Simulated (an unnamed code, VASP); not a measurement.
**Two plane-wave programs on MgSnO2**

```
CELL_PARAMETERS angstrom
1.58542 0.91534 6.19294
-1.58542 0.91534 6.19294
0.00000 -1.83068 6.19294
ATOMIC_POSITIONS crystal
Mg 0.00000 0.00000 0.00000
Sn 0.50000 0.50000 0.50000
O 0.60930 0.60930 0.60930
O 0.39070 0.39070 0.39070
```

Change from the starting cell: the structure that the rattled cell fell into.

Alike in both runs: task single point; functional PBE; k mesh 6 × 6 × 6; occupations gaussian, width 0.1 eV; no spin polarisation.

|  | VASP | unnamed code |
| --- | --- | --- |
| version | VASP 6.6.1 | unnamed code |
| potentials or method | VASP PAW PBE potentials, release 64 (Mg_sv, Sn_d, O), cutoff 600 eV | scalar-relativistic, plane waves, PAW |
| valence electrons in the cell | 36 | 36 |

|  | VASP | unnamed code | unnamed code less VASP |
| --- | --- | --- | --- |
| gap on the k mesh at the Fermi level (eV) | 0.18 | 0.18 | 0.000 |
| least direct gap on the mesh (eV) | 0.18 | 0.18 | 0.000 |
| rms of the force components (eV/Å) | 0.020 | 0.007 | -0.0137 |

Atom by atom the forces differ by 0.014 eV/Å (rms over components).

Noted on VASP's run: the cutoff is short for stress, so the pressure is rough.

Refining the calculation:

There is a fault in the input of the VASP run above. ENCUT = 600 eV leaves little margin over the default cutoff (ENMAX) of the Mg_sv potential. An incomplete basis shows most in the stress, where it acts as a false pressure (Pulay stress), and so also in a relaxed cell. The usual choice for stresses is about 1.3 times the largest ENMAX.

So the calculation was run again with this line in the INCAR, all else as before:

```
ENCUT = 650
```

|  | first run | second run |
| --- | --- | --- |
| pressure (GPa) | 0.22 | 0.08 |
| gap on the k mesh (eV) | 0.18 | 0.18 |
| largest force on an atom (eV/Å) | 0.050 | 0.052 |

Here the changes are small in absolute terms, which could only be known by checking.

Both runs used VASP 6.6.1, the later one in a build with local bug fixes that don't change this comparison.

The programs were launched with these commands:

- VASP: `mpirun -np 1 vasp_std > vasp.out`
- unnamed code: `dft run input.yaml --threads 1 --pin off --max-ram 2048MiB --backend cpu --events-out ev --progress --plain --runs-dir out`
